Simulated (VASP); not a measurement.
# AlN (F-43m): a series in a change of volume

Strain engineering needs slopes: what does a change of volume do to the lattice and the band edges of AlN?

Method: LDA; plane waves and PAW (Al, N); cell typed or built by script, in the first sound run; inputs show where later runs differ, in VASP 6.6.1.

### 1. The starting structure

It takes space group F-43m (No. 216, cubic). The conventional cell has a = 4.380 Å, b = 4.380 Å, c = 4.380 Å, α = 90.00°, β = 90.00°, γ = 90.00°. Al has 4 N at 1.90 Å nearest. Nearest to N lie 4 Al at 1.90 Å. Farther neighbours and most contacts between anions are not listed.

### 2. Relax the crystal, LDA

The series starts from the cell that this level prefers, so that zero strain is near zero stress.

This step took 2 runs in a row; the last is shown.

Level: LDA; plane waves and PAW (Al, N); cell typed or built by script.

Contents of INCAR:

```
SYSTEM = AlN
PREC = Accurate
ENCUT = 600
EDIFF = 1E-07
NELM = 120
ISMEAR = 0
SIGMA = 0.02
LREAL = .FALSE.
ALGO = Normal
GGA = CA
NBANDS = 10
LASPH = .TRUE.
LORBIT = 11
LWAVE = .FALSE.
LCHARG = .FALSE.
KPAR = 12
IBRION = 2
NSW = 40
ISIF = 3
EDIFFG = -0.005
POTIM = 0.4
```

Contents of POSCAR:

```
AlN
1.0
    0.0000000000      2.1729629977      2.1729629977
    2.1729629977      0.0000000000      2.1729629977
    2.1729629977      2.1729629977      0.0000000000
Al N
1 1
Direct
    0.0000000000      0.0000000000      0.0000000000
    0.2500000000      0.2500000000      0.2500000000
```

Contents of KPOINTS:

```
Automatic mesh
0
Gamma
12 12 12
0 0 0
```

The projector-augmented-wave data sets are Al and N (LDA family, release 64).

Launch:

```
$ mpirun -np 12 vasp_std
```

The log of the run:

```text
[banner, memory and clock lines left out]
running   12 mpi-ranks, on    1 nodes
[...]
|                                                                             |
|           W    W    AA    RRRRR   N    N  II  N    N   GGGG   !!!           |
|           W    W   A  A   R    R  NN   N  II  NN   N  G    G  !!!           |
|           W    W  A    A  R    R  N N  N  II  N N  N  G       !!!           |
|           W WW W  AAAAAA  RRRRR   N  N N  II  N  N N  G  GGG   !            |
|           WW  WW  A    A  R   R   N   NN  II  N   NN  G    G                |
|           W    W  A    A  R    R  N    N  II  N    N   GGGG   !!!           |
|                                                                             |
|     For optimal performance we recommend to set                             |
|       NCORE = 2 up to number-of-cores-per-socket                            |
|     NCORE specifies how many cores store one orbital (NPAR=cpu/NCORE).      |
|     This setting can greatly improve the performance of VASP for DFT.       |
[...]
|     Unfortunately you need to use the default for GW and RPA                |
|     calculations (for HF NCORE is supported but not extensively tested      |
|     yet).                                                                   |
|                                                                             |

 LDA part: xc-table for (Slater(with rela. corr.)+CA(PZ))
 , standard interpolation
 POSCAR, INCAR and KPOINTS ok, starting setup
[...]
entering main loop
       N       E                     dE             d eps       ncg     rms          rms(c)
DAV:   1     0.121295161562E+02    0.12130E+02   -0.44324E+03  1456   0.769E+02
DAV:   2    -0.180827623717E+02   -0.30212E+02   -0.29360E+02  1794   0.139E+02
DAV:   3    -0.189339140754E+02   -0.85115E+00   -0.85003E+00  1774   0.232E+01
DAV:   4    -0.189373993829E+02   -0.34853E-02   -0.34851E-02  1628   0.172E+00
[...]
DAV:  10    -0.163761952242E+02   -0.19680E-04   -0.63420E-05  1566   0.609E-02    0.412E-02
DAV:  11    -0.163761938755E+02    0.13486E-05   -0.13174E-06  1622   0.881E-03    0.811E-03
DAV:  12    -0.163761938750E+02    0.57253E-09   -0.33902E-08   886   0.159E-03
   1 F= -.16376194E+02 E0= -.16376194E+02  d E =-.163762E+02
[...]
reached required accuracy - stopping structural energy minimisation
```

It took 1.8 s on 12 MPI ranks of Intel Xeon 6975P-C (Granite Rapids), shared host; peak memory 1.7 GiB; 15 s of CPU time.

Lines that name or quote the potential files are left out of all logs, and their timing lines are given in words.

Parts of OUTCAR (step 2):

```text
  Total        0.0012619      0.0012619      0.0012619      0.0000000      0.0000000      0.0000000
  in kB        0.0985223      0.0985223      0.0985223      0.0000000      0.0000000      0.0000000
  external PRESSURE =       0.0985223 kB  Pullay stress =       0.0000000 kB

 POSITION                                       TOTAL-FORCE (eV/Angst)
 -----------------------------------------------------------------------------------
      0.00000      0.00000      0.00000        -0.000000      0.000000     -0.000000
      1.08648      1.08648      1.08648         0.000000     -0.000000      0.000000
 -----------------------------------------------------------------------------------
    total drift:                               -0.000000     -0.000000     -0.000000

  FREE ENERGIE OF THE ION-ELECTRON SYSTEM (eV)
  ---------------------------------------------------
  free  energy   TOTEN  =       -16.3761938750 eV

  energy  without entropy=      -16.3761938750  energy(sigma->0) =      -16.37619387

 reached required accuracy - stopping structural energy minimisation

[... 3 further parts left out ...]
[key lines of the parts left out:]
E-fermi :   6.0464
```

This run gave:

* energy(sigma→0) of the program: -16.3762 eV
* stress, compression positive: xx, yy, zz 0.01, 0.01, 0.01 GPa
* volume: 20.520 Å³
* ionic steps: 1

### 3. Relax at fixed volume, LDA

One member in full: the volume is scaled by 0.955, and the cell is held.

Level: LDA; plane waves and PAW (Al, N); cell typed or built by script.

Edit INCAR of step 2 so:

```diff
@@ -15,7 +15,8 @@
 LCHARG = .FALSE.
-KPAR = 12
+KPAR = 3
 IBRION = 2
 NSW = 40
-ISIF = 3
-EDIFFG = -0.005
+ISIF = 2
+EDIFFG = -0.004
 POTIM = 0.4
+MAXMIX = 40
```

Contents of POSCAR:

```
AlN
1.0
    0.0000000000      2.1398670339      2.1398670339
    2.1398670339      0.0000000000      2.1398670339
    2.1398670339      2.1398670339      0.0000000000
Al N
1 1
Direct
    0.0000000000      0.0000000000      0.0000000000
    0.2500000000      0.2500000000      0.2500000000
```

KPOINTS is that of step 2.

Launch:

```
$ mpirun -np 3 vasp_std
```

The log of the run:

```text
[banner, memory and clock lines left out]
running    3 mpi-ranks, on    1 nodes
[...]
LDA part: xc-table for (Slater(with rela. corr.)+CA(PZ))
 , standard interpolation
 POSCAR, INCAR and KPOINTS ok, starting setup
[...]
entering main loop
       N       E                     dE             d eps       ncg     rms          rms(c)
DAV:   1     0.125564347533E+02    0.12556E+02   -0.43835E+03  1472   0.762E+02
DAV:   2    -0.180766202389E+02   -0.30633E+02   -0.29225E+02  1790   0.143E+02
DAV:   3    -0.190104611488E+02   -0.93384E+00   -0.93257E+00  1728   0.236E+01
DAV:   4    -0.190141547171E+02   -0.36936E-02   -0.36934E-02  1628   0.180E+00
[...]
DAV:  10    -0.163454976666E+02   -0.20366E-04   -0.45539E-05  1564   0.506E-02    0.377E-02
DAV:  11    -0.163454968354E+02    0.83122E-06   -0.12230E-06  1606   0.727E-03    0.607E-03
DAV:  12    -0.163454968471E+02   -0.11734E-07   -0.38552E-08   896   0.168E-03
   1 F= -.16345497E+02 E0= -.16345497E+02  d E =-.163455E+02
[...]
reached required accuracy - stopping structural energy minimisation
```

Run time: 2 s. Hardware: 3 MPI ranks; peak memory 0.35 GiB; 4.6 s of CPU time.

From OUTCAR (step 3):

```text
  Total        1.3053445      1.3053445      1.3053445      0.0000000     -0.0000000      0.0000000
  in kB      106.7198894    106.7198894    106.7198894      0.0000000     -0.0000000      0.0000000
  external PRESSURE =     106.7198894 kB  Pullay stress =       0.0000000 kB

 POSITION                                       TOTAL-FORCE (eV/Angst)
 -----------------------------------------------------------------------------------
      0.00000      0.00000      0.00000        -0.000000     -0.000000     -0.000000
      1.06993      1.06993      1.06993         0.000000      0.000000      0.000000
 -----------------------------------------------------------------------------------
    total drift:                               -0.000000     -0.000000     -0.000000

  FREE ENERGIE OF THE ION-ELECTRON SYSTEM (eV)
  ---------------------------------------------------
  free  energy   TOTEN  =       -16.3454968471 eV

  energy  without entropy=      -16.3454968471  energy(sigma->0) =      -16.34549685

[... 2 parts as in an earlier step ...]

[... 2 further parts left out ...]
[key lines of the parts left out:]
E-fermi :   6.4683
```

Read from the output:

- energy(sigma→0) of the program: -16.3455 eV
- stress, compression positive: xx, yy, zz 10.67, 10.67, 10.67 GPa
- ionic steps: 1

### 4. Band edges, TB-mBJ with spin-orbit coupling

Short lines in KPOINTS_OPT sample the zone centre, for masses, and the other valleys.

Level: TB-mBJ, spin-orbit coupling; plane waves and PAW (Al, N); cell typed or built by script.

TB-mBJ has no energy functional, so the total energy, stress and pressure in this output mean nothing.

Contents of INCAR:

```
SYSTEM = AlN
PREC = Accurate
ENCUT = 600
EDIFF = 1E-06
NELM = 150
ISMEAR = 0
SIGMA = 0.02
LREAL = .FALSE.
ALGO = Normal
METAGGA = MBJ
LASPH = .TRUE.
LNONCOLLINEAR = .TRUE.
MAGMOM = 0 0 0 0 0 0
NBANDS = 18
GGA_COMPAT = .FALSE.
LSORBIT = .TRUE.
LWAVE = .FALSE.
LCHARG = .FALSE.
KPAR = 3
```

POSCAR is that of step 3.

Contents of KPOINTS:

```
Automatic mesh
0
Gamma
9 9 9
0 0 0
```

Contents of KPOINTS_OPT:

```
Line mode
6
Line-mode
Reciprocal
  0.00000000   0.00000000   0.00000000
  0.01702852   0.01702852   0.00000000

  0.00000000   0.00000000   0.00000000
 -0.00000000  -0.01702852  -0.01702852

  0.31000000   0.31000000   0.00000000
  0.50000000   0.50000000   0.00000000

  0.00000000   0.31000000   0.31000000
  0.00000000   0.50000000   0.50000000

  0.45000000   0.45000000   0.45000000
  0.50000000   0.50000000   0.50000000

  0.45000000   0.00000000   0.00000000
  0.50000000   0.00000000   0.00000000

  0.42500000   0.42500000   0.00000000
  0.42500000   0.44202852   0.01702852

  0.50000000   0.50000000   0.50000000
  0.48795902   0.51204098   0.50000000
```

Launch:

```
$ mpirun -np 3 vasp_ncl
```

The log of the run:

```text
[banner, memory and clock lines left out]
running    3 mpi-ranks, on    1 nodes
[...]
|                                                                             |
|               ----> ADVICE to this user running VASP <----                  |
|                                                                             |
|     You enforced a specific xc type in the INCAR file but a different       |
|     [... a line on the potential file left out ...]
|     I HOPE YOU KNOW WHAT YOU ARE DOING!                                     |
|                                                                             |

 LDA part: xc-table for (None), standard interpolation
 POSCAR, INCAR and KPOINTS ok, starting setup
[...]
entering main loop
       N       E                     dE             d eps       ncg     rms          rms(c)
DAV:   1     0.185313171729E+02    0.18531E+02   -0.39372E+03  1996   0.882E+02
DAV:   2    -0.208247156182E+02   -0.39356E+02   -0.36280E+02  2636   0.187E+02
DAV:   3    -0.225194960495E+02   -0.16948E+01   -0.16851E+01  2298   0.359E+01
DAV:   4    -0.225274405214E+02   -0.79445E-02   -0.79434E-02  2170   0.293E+00
[...]
DAV:  53    -0.166663255387E+02   -0.38657E-05   -0.80188E-12  1022   0.299E-05    0.490E-06
DAV:  54    -0.166663271816E+02   -0.16429E-05   -0.26937E-12  1022   0.148E-05    0.378E-06
DAV:  55    -0.166663279298E+02   -0.74820E-06   -0.69159E-13  1022   0.671E-06
   1 F= -.16666328E+02 E0= -.16666328E+02  d E =-.388838E-30  mag=    -0.0000    -0.0000    -0.0000
 Start KPOINTS_OPT (optional k-point list driver)
k-point batch [1-48\48]
       N       E                     dE             ncg
DAV:   1     0.254122100735E+04   -0.97074E+04     1736
DAV:   2     0.729153299186E+03   -0.18121E+04     2322
DAV:   3     0.661478923172E+03   -0.67674E+02     1996
DAV:   4     0.661107742699E+03   -0.37118E+00     1860
DAV:   5     0.661104050449E+03   -0.36922E-02     1992
DAV:   6     0.661103994482E+03   -0.55967E-04     1888
DAV:   7     0.661103993517E+03   -0.96535E-06     1676
```

Run time: 47 s. Hardware: 3 MPI ranks; peak memory 0.79 GiB.

OUTCAR, selected parts (step 4):

```text
  LATTYP: Found a face centered cubic cell.
 ALAT       =     4.2797340678

 Subroutine GETGRP returns: Found 24 space group operations
 (whereof 24 operations were pure point group operations)

The static configuration has the point symmetry T_d .

 Found     55 irreducible k-points:

   k-points           NKPTS =     55   k-points in BZ     NKDIM =     55   number of bands    NBANDS=     18

   dimension x,y,z NGX =    24 NGY =   24 NGZ =   24
   dimension x,y,z NGXF=    48 NGYF=   48 NGZF=   48

   ENCUT  =  600.0 eV  44.10 Ry    6.64 a.u.   6.04  6.04  6.04*2*pi/ulx,y,z

   NELECT =       8.0000    total number of electrons

 E-fermi :   6.7846

 k-point     1 :       0.0000    0.0000    0.0000
  band No.  band energies     occupation
    ...
      4       6.6121      1.00000
      5       6.6302      1.00000
      6       6.6302      1.00000
      7       6.6302      1.00000
      8       6.6302      1.00000
      9      12.5140      0.00000
     10      12.5140      0.00000
     11      20.8870      0.00000
     12      20.8870      0.00000
     13      20.9360      0.00000
    ...

 k-point     2 :       0.1111    0.0000    0.0000
  band No.  band energies     occupation
    ...
      4       5.7380      1.00000
      5       6.5527      1.00000
      6       6.5527      1.00000
      7       6.5650      1.00000
      8       6.5650      1.00000
      9      13.2416      0.00000
     10      13.2416      0.00000
     11      20.4919      0.00000
     12      20.4919      0.00000
     13      21.1038      0.00000
    ...

  Total       22.8066923     22.8066923     22.8066923      0.0000000      0.0000000      0.0000000
  in kB     1864.5864537   1864.5864537   1864.5864537      0.0000000      0.0000000      0.0000000
  external PRESSURE =    1864.5864537 kB  Pullay stress =       0.0000000 kB

 POSITION                                       TOTAL-FORCE (eV/Angst)
 -----------------------------------------------------------------------------------
      0.00000      0.00000      0.00000        -0.000000     -0.000000     -0.000000
      1.06993      1.06993      1.06993         0.000000      0.000000      0.000000
 -----------------------------------------------------------------------------------
    total drift:                               -0.000001     -0.000001     -0.000001

  FREE ENERGIE OF THE ION-ELECTRON SYSTEM (eV)
  ---------------------------------------------------
  free  energy   TOTEN  =       -16.6663279298 eV

  energy  without entropy=      -16.6663279298  energy(sigma->0) =      -16.66632793

 Spin-Orbit-Coupling matrix elements
 Ion:    1  E_soc:     -0.0000913
 Ion:    2  E_soc:     -0.0000472

[... 1 part as in an earlier step ...]

[... 7 further parts left out ...]
```

### 5. Band edges, r2SCAN with spin-orbit coupling

Short lines in KPOINTS_OPT sample the zone centre, for masses, and the other valleys.

Level: r2SCAN, spin-orbit coupling; plane waves and PAW (Al, N); cell typed or built by script.

Edit INCAR of step 4 so:

```diff
@@ -4,3 +4,3 @@
 EDIFF = 1E-06
-NELM = 150
+NELM = 100
 ISMEAR = 0
@@ -9,3 +9,3 @@
 ALGO = Normal
-METAGGA = MBJ
+METAGGA = R2SCAN
 LASPH = .TRUE.
```

POSCAR is that of step 4.

KPOINTS is that of step 4.

KPOINTS_OPT is that of step 4.

Launch:

```
$ mpirun -np 3 vasp_ncl
```

The log of the run:

```text
[banner, memory and clock lines left out]
running    3 mpi-ranks, on    1 nodes
[...]
[... a notice as in an earlier step ...]

 LDA part: xc-table for (None), standard interpolation
 POSCAR, INCAR and KPOINTS ok, starting setup
[...]
entering main loop
       N       E                     dE             d eps       ncg     rms          rms(c)
DAV:   1    -0.209657419104E+02   -0.20966E+02   -0.40186E+03  1996   0.907E+02
DAV:   2    -0.607290516879E+02   -0.39763E+02   -0.36619E+02  2652   0.191E+02
DAV:   3    -0.624596764443E+02   -0.17306E+01   -0.17205E+01  2390   0.366E+01
DAV:   4    -0.624695435285E+02   -0.98671E-02   -0.98659E-02  2162   0.334E+00
[...]
DAV:  13    -0.579680348230E+02   -0.40098E-05   -0.26011E-07  1486   0.733E-03    0.734E-03
DAV:  14    -0.579680360127E+02   -0.11897E-05   -0.19168E-07  1036   0.527E-03    0.155E-04
DAV:  15    -0.579680358311E+02    0.18155E-06   -0.14706E-08  1032   0.126E-03
   1 F= -.57968036E+02 E0= -.57968036E+02  d E =-.256753E-30  mag=    -0.0000    -0.0000    -0.0000
 Start KPOINTS_OPT (optional k-point list driver)
k-point batch [1-48\48]
       N       E                     dE             ncg
DAV:   1     0.237759338327E+04   -0.98710E+04     1736
DAV:   2     0.563625678713E+03   -0.18140E+04     2378
DAV:   3     0.491369662506E+03   -0.72256E+02     2018
DAV:   4     0.490932922071E+03   -0.43674E+00     1874
DAV:   5     0.490927697305E+03   -0.52248E-02     2006
DAV:   6     0.490927603184E+03   -0.94121E-04     1894
DAV:   7     0.490927601239E+03   -0.19447E-05     1772
DAV:   8     0.490927601095E+03   -0.14417E-06     1138
```

Wall time 41 s (3 MPI ranks); peak memory 0.73 GiB.

[end of part 1 of 2]

[Lines on the potential files, build, host, timing and source positions are cut from VASP's logs without a mark.]

[Logs are printed without paths, hosts, clocks, repeated set-up lines and the standing remarks that a program may print on its own settings, such as how far it seeks lower states.]

[Hosts, paths, dates, database ids (printed as entryN), source tags and the programs' standing remarks are cut or masked in the printed files.]

[In band tables of VASP the shares of atoms and orbitals are scaled to a sum of 1 inside the atoms' spheres.]
